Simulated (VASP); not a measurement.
Here is a VASP 6.6.1 calculation.

Contents of POSCAR:

```
LiTlS2
1.0
    4.0667718535      0.0000000000      0.0000000000
    0.0000000000      4.0667718535      0.0000000000
    0.0000000000      0.0000000000      5.7187778076
Li S Tl
1 2 1
Direct
    0.0000000000      0.0000000000      0.0000000000
    0.0000000000      0.5000000000      0.2309016898
    0.5000000000      0.0000000000      0.7690983102
    0.5000000000      0.5000000000      0.5000000000
```

File INCAR.step1:

```
SYSTEM = LiTlS2
  PREC = Accurate
  ENCUT = 500
  EDIFF = 1E-8
  ISMEAR = 0
  SIGMA = 0.01
  LREAL = .FALSE.
  LASPH = .TRUE.
  NELM = 60
  ALGO = Normal
  LWAVE = .TRUE.
  LCHARG = .FALSE.
  GGA = PE
```

Contents of INCAR.step2:

```
SYSTEM = LiTlS2
  PREC = Accurate
  ENCUT = 500
  EDIFF = 1E-8
  ISMEAR = 0
  SIGMA = 0.01
  LREAL = .FALSE.
  LASPH = .TRUE.
  NELM = 1
  ALGO = Exact
  LWAVE = .TRUE.
  LCHARG = .FALSE.
  GGA = PE
  NBANDS = 369
  LOPTICS = .TRUE.
  ISTART = 1
```

Contents of INCAR.step3:

```
SYSTEM = LiTlS2
  PREC = Accurate
  ENCUT = 500
  EDIFF = 1E-8
  ISMEAR = 0
  SIGMA = 0.01
  LREAL = .FALSE.
  LASPH = .TRUE.
  ALGO = EVGW0
  LWAVE = .FALSE.
  LCHARG = .FALSE.
  GGA = PE
  NELMGW = 1
  NBANDS = 369
  ENCUTGW = 140.0
  NOMEGA = 48
  PRECFOCK = Fast
  ISTART = 1
  NBANDSGW = 22
```

File KPOINTS:

```
Automatic mesh
0
G
  4 4 2
  0 0 0
```

Potentials or basis: VASP PAW PBE potentials, release 64 (Li_GW, S_GW, Tl_d_GW).

The run is started by

```bash
$ cat potpaw_PBE.64/Li_GW/POTCAR potpaw_PBE.64/S_GW/POTCAR potpaw_PBE.64/Tl_d_GW/POTCAR > POTCAR
$ cp INCAR.step1 INCAR
$ mpirun -np 1 vasp_std > vasp.out
$ cp INCAR.step2 INCAR
$ mpirun -np 1 vasp_std > vasp.out
$ cp INCAR.step3 INCAR
$ mpirun -np 1 vasp_std > vasp.out
```

Question: Predict the quasiparticle gap.

Answer: 2.46 eV.

Question: Estimate the least direct quasiparticle gap.

Answer: 2.46 eV.

Question: What does it give for the band gap of the starting levels on the mesh?

Answer: 0.92 eV.

Question: What does it give for the least direct gap of the starting levels on the mesh?

Answer: 0.92 eV.

Caveat: the k points lie up to 0.55 Å⁻¹ apart; screening cutoff and mesh are small and nothing is extrapolated, so the quasiparticle values aren't converged; spin-orbit coupling is left out, which moves the levels of the heavy elements.

A closer look at the VASP input:

The output of the VASP run above holds a warning:

```
Automatic setting of frequency mesh for GW failed. Frequency mesh
properly not suitable for determining QP energies. Consider
increasing number of kpoints.
```

The frequency grid, with NOMEGA = 48 and OMEGAMAX left to VASP, is too coarse for a Kohn–Sham gap of 0.92 eV. The warning speaks of k-points, but it appears when OMEGAMAX/NOMEGA is more than about half the Kohn–Sham gap, and a denser frequency grid ends it on the same k mesh.

So the calculation was run again with these lines in the INCAR, all else as before:

```
NOMEGA = 96
OMEGAMAX = 30
```

The warning no longer appears. A third run, with NOMEGA = 192, tests whether that is enough.

|  | first run | second run | third run |
| --- | --- | --- | --- |
| quasiparticle gap (eV) | 2.46 | 1.74 | 1.69 |

The coarse grid made the gap 0.72 eV wider than the second run's. Refining further moves it by only 0.05 eV, so about 1.69 eV is the value to keep from these settings. The k mesh, the bands and the response cutoff are unchanged, so this says nothing about their convergence.

All runs used VASP 6.6.1, the later ones in a build with local bug fixes that don't change this comparison. The second took 24 min on one core of an Intel Xeon 6975P-C, on a shared host.
